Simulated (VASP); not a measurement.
The system is PmTe.

```
CELL_PARAMETERS angstrom
3.76291 0.00000 0.00000
0.00000 3.76291 0.00000
0.00000 0.00000 3.76291
ATOMIC_POSITIONS crystal
Pm 0.00000 0.00000 0.00000
Te 0.50000 0.50000 0.50000
```

The cell comes from a database or a generator and needn't be the stable form of this composition.

Base run:

| Property | Result |
| --- | --- |
| Program | VASP 6.6.1 |
| Functional | LDA |
| Potentials or basis | VASP PAW PBE potentials, recommended, but 4f in the valence |
| Cutoff | 520 eV |
| k mesh | 5 × 5 × 5 |
| Occupations | gaussian, width 0.05 eV |
| Spin | collinear spin, random start |
| Starting moments | [-3.06, 0.0] μB |
| Hubbard terms | Pm f U = 2 eV |

Its results: pressure 3.3 GPa; net moment -4.87 μB per cell; site moments Pm -4.57; Te +0.06 μB.

After a change of settings the same cell gave: pressure 3.9 GPa; net moment -4.87 μB per cell; site moments Pm -4.58; Te +0.05 μB. Which change was it?
A. hubbard terms from Pm f U = 2 eV to Pm f U = 3 eV
B. spin from collinear spin, random start to collinear spin, ferromagnetic start; fixed moment from none to 1 μB
C. spin from collinear spin, random start to collinear spin, ferromagnetic start

A.

Caveats: the magnetic or orbital state may not be the lowest; the PAW data sets were made with another functional, which shifts forces and pressure a little.

Run times: 5 timed runs behind this (LDA+U single point; inputs of 2 atoms) took 27 to 53 s of wall time each (median 41 s), on one MPI rank of Intel Xeon Platinum 8375C (Ice Lake). Launch command: `mpirun -np 1 vasp_std > vasp.out`. The hosts were shared with other jobs, which can slow a run.

Checking the settings:

There is a warning in the output of one of the VASP runs behind these results (PmTe, LDA+U, 5×5×5 mesh):

```
Your highest band is occupied at some k-points! Unless you are
performing a calculation for an insulator or semiconductor, without
unoccupied bands, you have included TOO FEW BANDS!! Please increase
the parameter NBANDS in file INCAR to ensure that the highest band
is unoccupied at all k-points. It is always recommended to include
a few unoccupied bands to accelerate the convergence of
molecular-dynamics runs (even for insulators or semiconductors),
since the presence of unoccupied bands improves wavefunction
prediction and helps to suppress 'band-crossings'.
```

With 15 bands the highest one wasn't always empty. A run without an empty band can't tell whether further states should be occupied, and if they should, its results are off.

The run was repeated with this line in the INCAR, all else as before:

```
NBANDS = 21
```

The warning no longer appears.

|  | first run | second run |
| --- | --- | --- |
| pressure (GPa) | 3.94 | 3.78 |
| size of the cell's net moment (μB) | 4.87 | 4.87 |

Here the values hardly move, which could only be known by checking.

Both runs used VASP 6.6.1, the later one in a build with local bug fixes. The second took 32 s on one core of an Intel Xeon Platinum 8375C, on a shared host.
